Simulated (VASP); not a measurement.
# AgOs2 (P4_2/nmc) in VASP: further runs

Runs on AgOs2. Level: PBE. Tasks: single point, relaxation of cell and atoms.

Everything below comes from runs of VASP 6.6.1. Logs are shortened: lines on timing, memory, paths and dates and some standing lists are left out, and cuts for length are marked.

### Step 1. The cell of the first run

The structure is tetragonal, space group P4_2/nmc (No. 137). Conventional cell: a = 4.092 Å, b = 4.092 Å, c = 5.891 Å, α = 90.00°, β = 90.00°, γ = 90.00°. Ag (site symmetry -4m2) has 8 Os at 2.37 to 2.69 Å within 3.1 Å. Within 3.1 Å of Os (site symmetry 2mm) lie 4 Ag at 2.37 to 2.69 Å and 6 Os at 2.95 Å.

### Step 2. Single point, PBE

File INCAR:

```
PREC = Accurate ; ENCUT = 520
EDIFF = 1E-6 ; ISMEAR = 0
SIGMA = 0.1 ; LREAL = False
LASPH = True ; NELM = 100
ALGO = Normal ; ISIF = 2
LWAVE = False ; LCHARG = False
GGA = PE ; NBANDS = 36
```

File KPOINTS:

```
regular mesh
0
Gamma
  4 4 4
```

File POSCAR:

```
AgOs2
1.0
    4.0920310489      0.0000000000      0.0000000000
    0.0000000000      4.0920310489      0.0000000000
    0.0000000000      0.0000000000      5.8909498457
Ag Os
2 4
Direct
    0.0000000000      0.0000000000      0.0000000000
    0.5000000000      0.5000000000      0.5000000000
    0.0000000000      0.5000000000      0.2030000000
    0.0000000000      0.5000000000      0.7030000000
    0.5000000000      0.0000000000      0.2970000000
    0.5000000000      0.0000000000      0.7970000000
```

Potentials or basis: VASP PAW PBE potentials, release 64 (Ag, Os).

Run with:

```
> cat potpaw_PBE.64/Ag/POTCAR potpaw_PBE.64/Os/POTCAR > POTCAR
> mpirun -np 1 vasp_std > vasp.out
```

OUTCAR:

```text
PREC = Accurate
   ENCUT = 520
   EDIFF = 1E-6
   ISMEAR = 0
   LREAL = False
   LASPH = True
   NELM = 100
   ISIF = 2
   GGA = PE

 ion  position               nearest neighbor table
   1  0.000  0.000  0.000-   3 2.37   6 2.37   3 2.37   6 2.37   5 2.69   4 2.69   5 2.69   4 2.69

   2  0.500  0.500  0.500-   4 2.37   5 2.37   5 2.37   4 2.37   3 2.69   6 2.69   3 2.69   6 2.69

   3  0.000  0.500  0.203-   1 2.37   1 2.37   2 2.69   2 2.69   4 2.95   4 2.95   5 2.95   5 2.95
                             5 2.95   5 2.95
   4  0.000  0.500  0.703-   2 2.37   2 2.37   1 2.69   1 2.69   3 2.95   3 2.95   6 2.95   6 2.95
                             6 2.95   6 2.95
   5  0.500  0.000  0.297-   2 2.37   2 2.37   1 2.69   1 2.69   6 2.95   6 2.95   3 2.95   3 2.95
                             3 2.95   3 2.95
   6  0.500  0.000  0.797-   1 2.37   1 2.37   2 2.69   2 2.69   5 2.95   5 2.95   4 2.95   4 2.95
                             4 2.95   4 2.95

  LATTYP: Found a simple tetragonal cell.
 ALAT       =     4.0920310489
 C/A-ratio  =     1.4396151386

  Lattice vectors:

 A1 = (   4.0920310489,   0.0000000000,   0.0000000000)
 A2 = (   0.0000000000,   4.0920310489,   0.0000000000)
 A3 = (   0.0000000000,   0.0000000000,   5.8909498457)

Analysis of symmetry for initial positions (statically):
=====================================================================
 Subroutine PRICEL returns:
 Original cell was already a primitive cell.

 Routine SETGRP: Setting up the symmetry group for a
 simple tetragonal supercell.

 Subroutine GETGRP returns: Found 16 space group operations
 (whereof  8 operations were pure point group operations)
 out of a pool of 16 trial point group operations.

The static configuration has the point symmetry D_2d.
 The point group associated with its full space group is D_4h.

Analysis of symmetry for dynamics (positions and initial velocities):
=====================================================================
 Subroutine PRICEL returns:
 Original cell was already a primitive cell.

 Routine SETGRP: Setting up the symmetry group for a
 simple tetragonal supercell.

 Subroutine GETGRP returns: Found 16 space group operations
 (whereof  8 operations were pure point group operations)
 out of a pool of 16 trial point group operations.

The dynamic configuration has the point symmetry D_2d.
 The point group associated with its full space group is D_4h.

 Subroutine INISYM returns: Found 16 space group operations
 (whereof  8 operations are pure point group operations),
 and found     1 'primitive' translations

[... 97 lines left out ...]
   EDIFFG = 0.1E-04   stopping-criterion for IOM
   NSW    =      0    number of steps for IOM
   IBRION =     -1    ionic relax: 0-MD 1-quasi-New 2-CG
   NFREE  =      0    steps in history (QN), initial steepest desc. (CG)
   ISIF   =      2    stress and relaxation
   ISYM   =      2    0-nonsym 1-usesym 2-fastsym
   POTIM  = 0.5000    time-step for ionic-motion
   TEBEG  =    0.0;   TEEND  =   0.0 temperature during run
   PSTRESS=    0.0 pullay stress
   NELECT =      54.0000    total number of electrons
   NUPDOWN=      -1.0000    fix difference up-down
   EMIN   =  10.00;   EMAX   =-10.00  energy-range for DOS
   EFERMI =   0.00;   METHOD = LEGACY
   ISMEAR =     0;   SIGMA  =   0.10  broadening in eV -4-tet -1-fermi 0-gaus
   EFERMI_NEDOS =   21; number of points for ismear=-14 and -15
   IALGO  =     38    algorithm
   IMIX   =      4    mixing-type and parameters
     AMIX     =   0.40;   BMIX     =  1.00
     AMIX_MAG =   1.60;   BMIX_MAG =  1.00
  volume/ion in A,a.u.               =      16.44       110.95
  Fermi-wavevector in a.u.,A,eV,Ry     =   1.339219  2.530757 24.402162  1.793508
  Thomas-Fermi vector in A             =   2.467628
   LORBIT       =      0    0 simple, 1 ext, 2 COOP (PROOUT), +10 PAW based schemes
   GGA     = PE    functional components
   LHFCALC =     F    Hartree Fock is set to
   AEXX    =    0.0000 exact exchange contribution
   IVDW    =     0    specifies the selected vdW correction
   LEPSILON=     F    determine dielectric tensor
   LRPA    =     F    only Hartree local field effects (RPA)
 non-spin polarized calculation
 Gauss-broadening in eV      SIGMA  =   0.10
  energy-cutoff  :      520.00
  volume of cell :       98.64
 maximum number of plane-waves:      2685
   NGX = 15   NGY = 15   NGZ = 21

 number of electron      54.0000000 magnetization

 Free energy of the ion-electron system (eV)
  ---------------------------------------------------
  ext. energy  EPLUGINS =         0.00000000
  ---------------------------------------------------
  free energy    TOTEN  =       -36.44085409 eV

  energy without entropy =      -36.39498704  energy(sigma->0) =      -36.41792057

 E-fermi :   7.6525     XC(G=0): -12.7546

 val. band max:        7.6505170834   @ k =   0.2500   0.2500   0.2500
 cond. band min:       7.6600067165   @ k =   0.2500   0.0000   0.2500
 fundamental gap:      0.0094896331
 Fermi energy:         7.6524502490

 k-point     1 :       0.0000    0.0000    0.0000
  band No.  band energies     occupation
      1      -1.2840      2.00000
      2      -0.0801      2.00000
      3       0.3740      2.00000
      4       0.6719      2.00000
      5       0.7263      2.00000
      6       0.8102      2.00000
[... 691 lines left out ...]
     35      10.7380      0.00000
     36      10.7380      0.00000

------------------------ aborting loop because EDIFF is reached ----------------------------------------

  FORCE on cell =-STRESS in cart. coord.  units (eV):
  Direction    XX          YY          ZZ          XY          YZ          ZX
  --------------------------------------------------------------------------------------
  -------------------------------------------------------------------------------------
  Total       16.4975677     16.4975677      8.9694388      0.0000000      0.0000000      0.0000000
  in kB      267.9583754    267.9583754    145.6842786      0.0000000      0.0000000      0.0000000
  external PRESSURE =     227.2003431 kB  Pullay stress =       0.0000000 kB

 VOLUME and BASIS-vectors are now :
 -----------------------------------------------------------------------------
  energy-cutoff  :      520.00
  volume of cell :       98.64
      direct lattice vectors                 reciprocal lattice vectors
     4.092031049  0.000000000  0.000000000     0.244377422  0.000000000  0.000000000
     0.000000000  4.092031049  0.000000000     0.000000000  0.244377422  0.000000000
     0.000000000  0.000000000  5.890949846     0.000000000  0.000000000  0.169751912

 POSITION                                       TOTAL-FORCE (eV/Angst)
 -----------------------------------------------------------------------------------
      0.00000      0.00000      0.00000         0.000000      0.000000      0.000000
      2.04602      2.04602      2.94547        -0.000000      0.000000      0.000000
      0.00000      2.04602      1.19586        -0.000000      0.000000      3.674130
      0.00000      2.04602      4.14134        -0.000000      0.000000      3.674130
      2.04602      0.00000      1.74961         0.000000      0.000000     -3.674130
      2.04602      0.00000      4.69509        -0.000000      0.000000     -3.674130
 -----------------------------------------------------------------------------------
    total drift:                                0.000000      0.000000      0.000000

  FREE ENERGIE OF THE ION-ELECTRON SYSTEM (eV)
  ---------------------------------------------------
  free  energy   TOTEN  =       -36.4408540927 eV

  energy  without entropy=      -36.3949870397  energy(sigma->0) =      -36.41792057
```

OSZICAR:

```text
N       E                     dE             d eps       ncg     rms          rms(c)
DAV:   1     0.405333913030E+03    0.40533E+03   -0.25777E+04  1296   0.144E+03
DAV:   2    -0.123898393551E+02   -0.41772E+03   -0.39941E+03  1320   0.438E+02
DAV:   3    -0.391267826576E+02   -0.26737E+02   -0.24280E+02  1588   0.928E+01
DAV:   4    -0.403753249611E+02   -0.12485E+01   -0.11848E+01  1464   0.214E+01
DAV:   5    -0.403993550649E+02   -0.24030E-01   -0.23990E-01  1536   0.242E+00    0.310E+01
DAV:   6    -0.371615356908E+02    0.32378E+01   -0.11815E+01  1396   0.339E+01    0.224E+01
DAV:   7    -0.366444018082E+02    0.51713E+00   -0.39009E+00  1620   0.197E+01    0.439E+00
DAV:   8    -0.364546499029E+02    0.18975E+00   -0.67387E-01  1364   0.900E+00    0.306E+00
DAV:   9    -0.364528870687E+02    0.17628E-02   -0.13129E-01  1608   0.228E+00    0.137E+00
DAV:  10    -0.364408239208E+02    0.12063E-01   -0.27161E-02  1416   0.172E+00    0.529E-01
DAV:  11    -0.364409267340E+02   -0.10281E-03   -0.58306E-03  1668   0.451E-01    0.327E-01
DAV:  12    -0.364408536509E+02    0.73083E-04   -0.35406E-04  1504   0.157E-01    0.914E-02
DAV:  13    -0.364408540927E+02   -0.44179E-06   -0.97601E-06  1496   0.182E-02
   1 F= -.36440854E+02 E0= -.36417921E+02  d E =-.458671E-01
```

It took 54 s on 1 thread of AMD EPYC 7R13 (Zen 3), shared host; peak memory 0.19 GiB.

What came out:

| Quantity | Value |
| --- | --- |
| Free energy | -36.4409 eV |
| Pressure | 22.7 GPa |
| Largest force | 3.674 eV/Å |
| Band gap on the k mesh | zero (bands 27 and 28 overlap by 1.03 eV) |

Forces on the atoms (eV/Å):
```
Ag   0.000  0.000  0.000
Ag   0.000  0.000  0.000
Os   0.000  0.000  3.674
Os   0.000  0.000  3.674
Os   0.000  0.000 -3.674
Os   0.000  0.000 -3.674
```

Caveat: the k points lie up to 0.38 Å⁻¹ apart, too coarse for converged energies and pressures of a metal; spin-orbit coupling is left out, which moves the levels of the heavy elements; forces of over 1 eV/Å act on the atoms, so gaps and moduli don't describe the material at rest.

### Step 3. Relaxation of cell and atoms, PBE

File INCAR:

```
SYSTEM = AgOs2
PREC     = Accurate       ! precision mode
ENCUT    = 600            ! plane-wave cutoff, eV
EDIFF    = 1E-6           ! SCF threshold, eV
ISMEAR   = 0              ! smearing method
SIGMA    = 0.1            ! smearing width, eV
LREAL    = .FALSE.        ! projectors in reciprocal space
LASPH    = .TRUE.         ! aspherical terms in the spheres
NELM     = 80             ! most SCF steps
ALGO     = Fast           ! electronic algorithm
ISIF     = 3              ! what is computed and relaxed
LWAVE    = .FALSE.        ! write WAVECAR
LCHARG   = .FALSE.        ! write CHGCAR
GGA      = PE             ! functional
IBRION   = 2              ! ionic algorithm
NSW      = 90             ! ionic steps
EDIFFG   = -0.04          ! ionic threshold
```

File KPOINTS:

```
Automatic mesh
0
G
  4 4 4
  0 0 0
```

POSCAR is that of step 2.

Potentials or basis: VASP PAW PBE potentials, release 64 (Ag, Os).

Run with:

```
> cat potpaw_PBE.64/Ag/POTCAR potpaw_PBE.64/Os/POTCAR > POTCAR
> mpirun -np 1 vasp_std > vasp.out
```

It took 27 min on 1 thread of AMD EPYC 7R13 (Zen 3), shared host; peak memory 0.26 GiB.

It converged, with:

```
Free energy                           : -40.0505 eV
Relaxed volume                        : 18.34 Å³/atom
Relaxed cell                          : a = 4.750 Å, b = 4.750 Å, c = 4.876 Å, α = 90.00°, β = 90.00°, γ = 90.00°
Space group after relaxing (to 0.1 Å) : I4/mmm (No. 139)
Energy gained by relaxing             : 601.4 meV/atom
Ionic steps                           : 20
Pressure after relaxing               : 0.0 GPa
Largest force after relaxing          : 0.007 eV/Å
```

Forces in eV/Å, atoms in the order of the input:
```
Ag   0.000  0.000  0.000
Ag   0.000  0.000  0.000
Os   0.000  0.000 -0.007
Os   0.000  0.000 -0.007
Os   0.000  0.000  0.007
Os   0.000  0.000  0.007
```

Stress tensor (GPa, compression positive):
```
 0.13  0.00  0.00
 0.00  0.13  0.00
 0.00  0.00 -0.16
```

Step by step:
| step | energy change (eV) | largest force (eV/Å) | pressure (GPa) | volume (Å³) |
| --- | --- | --- | --- | --- |
| 1 | 0.0000 | 3.6752 | 22.78 | 98.64 |
| 2 | 0.8827 | 0.6078 | -25.83 | 135.78 |
| 3 | -1.3713 | 1.9744 | -8.89 | 112.57 |
| 4 | -1.3784 | 2.0617 | -7.44 | 111.60 |
| 5 | -2.3407 | 0.8879 | -1.52 | 106.67 |
| 6 | -2.5308 | 0.0883 | 5.93 | 102.93 |
| 7 | -2.5361 | 0.0648 | 4.64 | 103.48 |
| 8 | -2.6456 | 0.4140 | -5.02 | 109.03 |
| 9 | -2.6504 | 0.3404 | -3.48 | 107.98 |
| 10 | -2.8361 | 0.4603 | -3.43 | 108.51 |
| 11 | -3.4197 | 0.7646 | 0.79 | 109.16 |
| 12 | -3.4114 | 0.8016 | 2.23 | 109.13 |
| 13 | -3.4218 | 0.7756 | 1.20 | 109.15 |
| 14 | -3.4791 | 0.6194 | 0.26 | 110.80 |
| 15 | -3.4795 | 0.6049 | 0.22 | 110.95 |
| 16 | -3.5329 | 0.4589 | -1.39 | 111.56 |
| 17 | -3.5650 | 0.2302 | -3.64 | 112.48 |
| 18 | -3.5915 | 0.1487 | -2.30 | 111.54 |
| 19 | -3.6082 | 0.0197 | -0.17 | 110.16 |
| 20 | -3.6084 | 0.0066 | 0.03 | 110.02 |

Final structure:
```
CELL_PARAMETERS angstrom
4.75002 0.00000 0.00000
0.00000 4.75002 0.00000
0.00000 0.00000 4.87628
ATOMIC_POSITIONS crystal
Ag 0.00000 0.00000 0.00000
Ag 0.50000 0.50000 0.50000
Os 0.00000 0.50000 0.25020
Os 0.00000 0.50000 0.75020
Os 0.50000 0.00000 0.24980
Os 0.50000 0.00000 0.74980
```

Levels at points of the mesh, in eV from the Fermi level:
| k point | band 23 | band 24 | band 25 | band 26 | band 27 | band 28 | band 29 | band 30 |
| --- | --- | --- | --- | --- | --- | --- | --- | --- |
| (0.00, 0.00, 0.00) | -0.11 | 0.06 | 0.07 | 0.07 | 0.19 | 1.19 | 1.47 | 1.47 |
| (0.50, 0.00, 0.00) | -1.56 | -1.56 | -0.64 | -0.64 | 0.87 | 0.87 | 1.37 | 1.37 |
| (0.50, 0.50, 0.00) | -0.62 | -0.62 | 0.36 | 0.37 | 0.58 | 0.58 | 1.08 | 1.08 |
| (0.00, 0.00, 0.50) | -1.70 | -1.70 | -1.66 | -1.66 | -1.66 | -1.66 | -0.05 | -0.05 |
| (0.50, 0.00, 0.50) | -1.73 | -1.73 | -1.41 | -1.41 | -1.31 | -1.31 | -0.62 | -0.62 |
| (0.50, 0.50, 0.50) | -1.40 | -1.40 | -0.53 | -0.53 | -0.53 | -0.53 | -0.03 | -0.03 |

Caveat: the k points lie up to 0.33 Å⁻¹ apart in the final cell; the highest band isn't always empty, so the run may have too few bands; a cell axis changed by over 15 % at a fixed basis, so the end point is rough; spin-orbit coupling is left out, which moves the levels of the heavy elements.

The «fundamental gap» in VASP's log is the distance between the sampled levels on either side of the Fermi energy, which even a metal has on a finite mesh.

Follow-up:

There is a warning in the output of one of the VASP runs behind these results (AgOs2, PBE, 4×4×4 mesh):

```
Your highest band is occupied at some k-points! Unless you are
performing a calculation for an insulator or semiconductor, without
unoccupied bands, you have included TOO FEW BANDS!! Please increase
the parameter NBANDS in file INCAR to ensure that the highest band
is unoccupied at all k-points. It is always recommended to include
a few unoccupied bands to accelerate the convergence of
molecular-dynamics runs (even for insulators or semiconductors),
since the presence of unoccupied bands improves wavefunction
prediction and helps to suppress 'band-crossings'.
```

With 32 bands the highest one wasn't always empty. A run without an empty band can't tell whether further states should be occupied, and if they should, its results are off.

The run was repeated with this line in the INCAR, and nothing else changed:

```
NBANDS = 45
```

The warning no longer appears.

|  | first run | second run |
| --- | --- | --- |
| energy per atom, σ → 0 (eV) | -6.6703 | -6.6703 |
| relaxed volume per atom (Å³) | 18.34 | 18.34 |
| relaxed length of the first cell vector (Å) | 4.750 | 4.751 |
| relaxed length of the third cell vector (Å) | 4.876 | 4.876 |

Here the values hardly move, which could only be known by checking.

Both runs used VASP 6.6.1, the later one in a build with local bug fixes. The second took 20 min on one core of an Intel Xeon Platinum 8375C, on a shared host.
